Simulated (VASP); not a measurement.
# InP (F-43m) in VASP: dielectric tensor with r2SCAN

Aim: the dielectric tensor of InP with r2SCAN.

Everything below comes from runs of VASP 6.6.1. Logs are shortened: lines on timing, memory, paths and dates and some standing lists are left out, and cuts for length are marked.

## 1. The cell of the first run

The structure is cubic, space group F-43m (No. 216). The conventional cell has a = 5.908 Å, b = 5.908 Å, c = 5.908 Å, α = 90.00°, β = 90.00°, γ = 90.00°. Within 3.4 Å of In (site symmetry -43m) lie 4 P at 2.56 Å. P (site symmetry -43m) has 4 In at 2.56 Å within 3.4 Å.

## 2. Dielectric tensor, r2SCAN

Input file INCAR:

```
PREC = Accurate
ENCUT = 520
EDIFF = 1E-8
ISMEAR = 0
SIGMA = 0.01
LREAL = F
LASPH = T
NELM = 80
ALGO = Normal
ISIF = 2
LWAVE = F
LCHARG = F
METAGGA = R2SCAN
LMIXTAU = T
LCALCEPS = T
```

Input file KPOINTS:

```
regular mesh
0
Gamma
  6 6 6
```

Input file POSCAR:

```
InP
1.0
    0.0000000000      2.9537876420      2.9537876420
    2.9537876420      0.0000000000      2.9537876420
    2.9537876420      2.9537876420      0.0000000000
In P
1 1
Direct
    0.0000000000      0.0000000000      0.0000000000
    0.2500000000      0.2500000000      0.2500000000
```

Potentials or basis: VASP PAW PBE potentials, release 64 (In_d, P).

Started as:

```console
$ cat potpaw_PBE.64/In_d/POTCAR potpaw_PBE.64/P/POTCAR > POTCAR
$ mpirun -np 1 vasp_std > vasp.out
```

OUTCAR:

```text
PREC = Accurate
   ENCUT = 520
   EDIFF = 1E-8
   ISMEAR = 0
   LREAL = F
   LASPH = T
   NELM = 80
   ISIF = 2
   METAGGA = R2SCAN

 ion  position               nearest neighbor table
   1  0.000  0.000  0.000-   2 2.56   2 2.56   2 2.56   2 2.56
   2  0.250  0.250  0.250-   1 2.56   1 2.56   1 2.56   1 2.56

  LATTYP: Found a face centered cubic cell.
 ALAT       =     5.9075752840

  Lattice vectors:

 A1 = (   0.0000000000,   2.9537876420,   2.9537876420)
 A2 = (   2.9537876420,   0.0000000000,   2.9537876420)
 A3 = (   2.9537876420,   2.9537876420,   0.0000000000)

Analysis of symmetry for initial positions (statically):
=====================================================================
 Subroutine PRICEL returns:
 Original cell was already a primitive cell.

 Routine SETGRP: Setting up the symmetry group for a
 face centered cubic supercell.

 Subroutine GETGRP returns: Found 24 space group operations
 (whereof 24 operations were pure point group operations)
 out of a pool of 48 trial point group operations.

The static configuration has the point symmetry T_d .

Analysis of symmetry for dynamics (positions and initial velocities):
=====================================================================
 Subroutine PRICEL returns:
 Original cell was already a primitive cell.

 Routine SETGRP: Setting up the symmetry group for a
 face centered cubic supercell.

 Subroutine GETGRP returns: Found 24 space group operations
 (whereof 24 operations were pure point group operations)
 out of a pool of 48 trial point group operations.

The dynamic configuration has the point symmetry T_d .

 Subroutine INISYM returns: Found 24 space group operations
 (whereof 24 operations are pure point group operations),
 and found     1 'primitive' translations

----------------------------------------------------------------------------------------

                                     Primitive cell

  volume of cell :      51.5428

  direct lattice vectors                    reciprocal lattice vectors
     0.000000000  2.953787642  2.953787642    -0.169274186  0.169274186  0.169274186
     2.953787642  0.000000000  2.953787642     0.169274186 -0.169274186  0.169274186
     2.953787642  2.953787642  0.000000000     0.169274186  0.169274186 -0.169274186

  length of vectors
     4.177286544  4.177286544  4.177286544     0.293191491  0.293191491  0.293191491

  position of ions in fractional coordinates (direct lattice)
     0.000000000  0.000000000  0.000000000
     0.250000000  0.250000000  0.250000000

  ion indices of the primitive-cell ions
   primitive index   ion index
                 1           1
                 2           2

----------------------------------------------------------------------------------------

 KPOINTS: regular mesh

Automatic generation of k-mesh.
 Grid dimensions read from file:
 generate k-points for:    6    6    6

 Generating k-lattice:

  Cartesian coordinates                     Fractional coordinates (reciprocal lattice)
    -0.028212364  0.028212364  0.028212364     0.166666667  0.000000000  0.000000000
     0.028212364 -0.028212364  0.028212364     0.000000000  0.166666667  0.000000000
     0.028212364  0.028212364 -0.028212364     0.000000000  0.000000000  0.166666667

  Length of vectors
     0.048865249  0.048865249  0.048865249

  Shift w.r.t. Gamma in fractional coordinates (k-lattice)
     0.000000000  0.000000000  0.000000000

 Subroutine IBZKPT returns following result:
 ===========================================

 Found     16 irreducible k-points:

 Following reciprocal coordinates:
            Coordinates               Weight
  0.000000  0.000000  0.000000      1.000000
  0.166667  0.000000  0.000000      8.000000
  0.333333  0.000000  0.000000      8.000000
  0.500000  0.000000  0.000000      4.000000
  0.166667  0.166667  0.000000      6.000000
  0.333333  0.166667  0.000000     24.000000
[... 8 lines left out ...]
 -0.333333  0.333333  0.166667     24.000000
 -0.333333  0.500000  0.166667     12.000000
   k-points           NKPTS =     16   k-points in BZ     NKDIM =     16   number of bands    NBANDS=     13
   number of dos      NEDOS =    301   number of ions     NIONS =      2
   total plane-waves  NPLWV =  32768
   dimension x,y,z NGX =    32 NGY =   32 NGZ =   32
   dimension x,y,z NGXF=    64 NGYF=   64 NGZF=   64
   ions per type =               1   1
   NGX,Y,Z   is equivalent  to a cutoff of  12.74, 12.74, 12.74 a.u.
   NGXF,Y,Z  is equivalent  to a cutoff of  25.47, 25.47, 25.47 a.u.
 SYSTEM =  unknown system
   PREC   = accura    normal or accurate (medium, high low for compatibility)
   ISTART =      0    job   : 0-new  1-cont  2-samecut
   ICHARG =      2    charge: 1-file 2-atom 10-const
   ISPIN  =      1    spin polarized calculation?
   LNONCOLLINEAR =      F non collinear calculations
   LSORBIT =      F    spin-orbit coupling
   LASPH  =      T    aspherical Exc in radial PAW
   ENCUT  =  520.0 eV  38.22 Ry    6.18 a.u.   7.77  7.77  7.77*2*pi/ulx,y,z
   NELM   =     80;   NELMIN=  2; NELMDL= -5     # of ELM steps
   EDIFF  = 0.1E-07   stopping-criterion for ELM
   LREAL  =      F    real-space projection
   EDIFFG = 0.1E-06   stopping-criterion for IOM
   NSW    =      0    number of steps for IOM
   IBRION =     -1    ionic relax: 0-MD 1-quasi-New 2-CG
   NFREE  =      0    steps in history (QN), initial steepest desc. (CG)
   ISIF   =      2    stress and relaxation
   ISYM   =      2    0-nonsym 1-usesym 2-fastsym
   POTIM  = 0.5000    time-step for ionic-motion
   TEBEG  =    0.0;   TEEND  =   0.0 temperature during run
   PSTRESS=    0.0 pullay stress
   NELECT =      18.0000    total number of electrons
   NUPDOWN=      -1.0000    fix difference up-down
   EMIN   =  10.00;   EMAX   =-10.00  energy-range for DOS
   EFERMI =   0.00;   METHOD = LEGACY
   ISMEAR =     0;   SIGMA  =   0.01  broadening in eV -4-tet -1-fermi 0-gaus
   EFERMI_NEDOS =   21; number of points for ismear=-14 and -15
   IALGO  =     38    algorithm
   IMIX   =      4    mixing-type and parameters
     AMIX     =   0.40;   BMIX     =  1.00
     AMIX_MAG =   1.60;   BMIX_MAG =  1.00
  volume/ion in A,a.u.               =      25.77       173.91
  Fermi-wavevector in a.u.,A,eV,Ry     =   1.152860  2.178589 18.083301  1.329085
  Thomas-Fermi vector in A             =   2.289508
   LORBIT       =      0    0 simple, 1 ext, 2 COOP (PROOUT), +10 PAW based schemes
   METAGGA = R2SCAN    functional components
   LHFCALC =     F    Hartree Fock is set to
   AEXX    =    0.0000 exact exchange contribution
   IVDW    =     0    specifies the selected vdW correction
   LEPSILON=     F    determine dielectric tensor
   LRPA    =     F    only Hartree local field effects (RPA)
   LRPA       =     F
 non-spin polarized calculation
 Gauss-broadening in eV      SIGMA  =   0.01
  energy-cutoff  :      520.00
  volume of cell :       51.54
 maximum number of plane-waves:      1411
   NGX = 15   NGY = 15   NGZ = 15

 number of electron      18.0000009 magnetization

 Free energy of the ion-electron system (eV)
  ---------------------------------------------------
  ext. energy  EPLUGINS =         0.00000000
  ---------------------------------------------------
  free energy    TOTEN  =       -32.28863599 eV

  energy without entropy =      -32.28863599  energy(sigma->0) =      -32.28863599

 E-fermi :   4.8075     XC(G=0):  -9.7689

 val. band max:        4.7593749951   @ k =   0.0000   0.0000   0.0000
 cond. band min:   10000.0000000000   @ k =   0.0000   0.0000   0.0000
 fundamental gap:   9995.2406250049
 Fermi energy:         4.8075003059

 k-point     1 :       0.0000    0.0000    0.0000
  band No.  band energies     occupation
      1      -9.8595      2.00000
      2      -9.8587      2.00000
      3      -9.8579      2.00000
      4      -9.6923      2.00000
      5      -9.6923      2.00000
      6      -7.0764      2.00000
      7       4.7587      2.00000
      8       4.7590      2.00000
      9       4.7594      2.00000
     10   10000.0000      0.00000
     11   10000.0000      0.00000
     12   10000.0000      0.00000
     13   10000.0000      0.00000
[... 353 lines left out ...]
 k-point    24 :       0.0000    0.3333    0.1667
  band No.  band energies     occupation
      1      -9.9628      2.00000
      2      -9.8148      2.00000
      3      -9.8100      2.00000
      4      -9.7071      2.00000
      5      -9.6766      2.00000
      6      -5.9971      2.00000
      7       0.7985      2.00000
      8       3.2769      2.00000
      9       3.4502      2.00000
     10   10000.0000      0.00000
     11   10000.0000      0.00000
     12   10000.0000      0.00000
     13   10000.0000      0.00000

 [... further k-points ...]

------------------------ aborting loop because EDIFF is reached ----------------------------------------

            Ionic dipole moment: p[ion]=(     7.38447     7.38447     7.38447 ) |e| Angst

 Total electronic dipole moment: p[elc]=(     0.01146     0.01146     0.03495 ) |e| Angst

 MACROSCOPIC STATIC DIELECTRIC TENSOR (including local field effects)
 ------------------------------------------------------
           9.256710    -0.000000     0.000000
           0.000000     9.256710     0.000000
          -0.000000     0.000000     9.256710
 ------------------------------------------------------

 PIEZOELECTRIC TENSOR (including local field effects) (e Angst)
          XX          YY          ZZ          XY          YZ          ZX
  --------------------------------------------------------------------------------
  x    -0.00000     0.00000     0.00000     0.00000    -2.57923     0.00000
  y    -0.00000     0.00000    -0.00000     0.00000     0.00000    -2.57923
  z    -0.00000    -0.00000    -0.00000    -2.57923    -0.00000     0.00000

 PIEZOELECTRIC TENSOR (including local field effects) (C/m^2)
          XX          YY          ZZ          XY          YZ          ZX
  --------------------------------------------------------------------------------
  x    -0.00000     0.00000     0.00000     0.00000    -0.80174     0.00000
  y    -0.00000     0.00000    -0.00000     0.00000     0.00000    -0.80174
  z    -0.00000    -0.00000    -0.00000    -0.80174    -0.00000     0.00000

 BORN EFFECTIVE CHARGES (including local field effects) (in |e|, cummulative output)
 ---------------------------------------------------------------------------------
 ion    1
    1     2.57342     0.00000    -0.00000
    2     0.00000     2.57342     0.00000
    3    -0.00000    -0.00000     2.57342
 ion    2
    1    -2.57342     0.00000    -0.00000
    2     0.00000    -2.57342     0.00000
    3     0.00000     0.00000    -2.57342

  FORCE on cell =-STRESS in cart. coord.  units (eV):
  Direction    XX          YY          ZZ          XY          YZ          ZX
  --------------------------------------------------------------------------------------
  -------------------------------------------------------------------------------------
  Total       -0.0433335     -0.0433335     -0.0433335      0.0000000      0.0000000     -0.0000000
  in kB       -1.3469980     -1.3469980     -1.3469980      0.0000000      0.0000000     -0.0000000
  external PRESSURE =      -1.3469980 kB  Pullay stress =       0.0000000 kB

 VOLUME and BASIS-vectors are now :
 -----------------------------------------------------------------------------
  energy-cutoff  :      520.00
  volume of cell :       51.54
      direct lattice vectors                 reciprocal lattice vectors
     0.000000000  2.953787642  2.953787642    -0.169274186  0.169274186  0.169274186
     2.953787642  0.000000000  2.953787642     0.169274186 -0.169274186  0.169274186
     2.953787642  2.953787642  0.000000000     0.169274186  0.169274186 -0.169274186

 POSITION                                       TOTAL-FORCE (eV/Angst)
 -----------------------------------------------------------------------------------
      0.00000      0.00000      0.00000         0.000000      0.000000      0.000000
      1.47689      1.47689      1.47689        -0.000000     -0.000000      0.000000
 -----------------------------------------------------------------------------------
    total drift:                               -0.000002     -0.000002     -0.000002

  FREE ENERGIE OF THE ION-ELECTRON SYSTEM (eV)
  ---------------------------------------------------
  free  energy   TOTEN  =       -32.2886359871 eV

  energy  without entropy=      -32.2886359871  energy(sigma->0) =      -32.28863599
```

Run time: 26 min. Hardware: 1 thread of Intel Xeon Platinum 8559C (Emerald Rapids), shared host; peak memory 0.35 GiB.

What came out:

- Band gap on the k mesh: 1.03 eV, direct
- Electronic dielectric tensor (diagonal): 9.26
- Born charges (mean of the diagonal): In +2.57; P -2.57 e

Levels at points of the mesh, in eV from the valence-band top:
```
           k point  band 6  band 7  band 8  band 9  band 10  band 11  band 12  band 13
(0.00, 0.00, 0.00)  -11.84    0.00    0.00    0.00     1.03     4.44     4.44     4.44
(0.50, 0.00, 0.00)  -10.11   -5.75   -0.97   -0.97     1.80     5.15     5.15     7.49
(0.50, 0.50, 0.00)   -9.46   -5.77   -2.33   -2.33     2.04     2.54     9.72    10.15
```

Electronic dielectric tensor:
```
9.26 0.00 0.00
0.00 9.26 0.00
0.00 0.00 9.26
```

Born effective charge tensors (e):
atom 1, In
```
2.57 0.00 0.00
0.00 2.57 0.00
0.00 0.00 2.57
```
atom 2, P
```
-2.57  0.00  0.00
 0.00 -2.57  0.00
 0.00  0.00 -2.57
```

Dipole moments of the cell (e·Å, modulo the quantum; the electronic one includes what the last applied field induces): ionic 7.384, 7.384, 7.384; electronic 0.011, 0.011, 0.035

Caveat: the PAW data sets were made with another functional, which shifts forces and pressure a little; spin-orbit coupling is left out, which moves the levels of the heavy elements. r2SCAN opens gaps a little over a GGA but as a rule still falls short of measured ones.

Where the log of VASP gives a gap of about 10000 eV, its empty bands hold a placeholder energy. The results here don't use that gap.

A field or a displacement lowers the symmetry, so a later listing in VASP's log can have more k points than the NKPTS at its start.

A closer look at the VASP input:

The output of the VASP run above holds a warning:

```
One or more components of EFIELD_PEAD are too large for comfort. In
all probability, you are too near to the onset of Zener tunneling.
Possible SOLUTIONS:
) Choose a smaller electric field.
) Use a less dense grid of k-points.
```

The finite field is too strong for this gap and k mesh. Near the onset of Zener tunnelling the polarised state is no longer stable, and the response needn't be linear. A weaker field also needs a tight EDIFF, as the signal shrinks with it.

The run was repeated with this line in the INCAR, and nothing else changed:

```
EFIELD_PEAD = 0.002 0.002 0.002
```

The warning no longer appears.

|  | first run | second run |
| --- | --- | --- |
| electronic dielectric constant, mean of the diagonal | 9.26 | 9.12 |
| largest Born charge in size, mean of the diagonal (e) | 2.57 | 2.56 |

With the change the dielectric constant falls by 0.14 (1.5 %). The weaker field's signal is nearer the noise of the electronic convergence, so the difference is a guide to the uncertainty rather than a correction.

Both runs used VASP 6.6.1, the later one in a build with local bug fixes that don't change this comparison. The second took 20 min on one core of an Intel Xeon Platinum 8259CL, on a shared host.
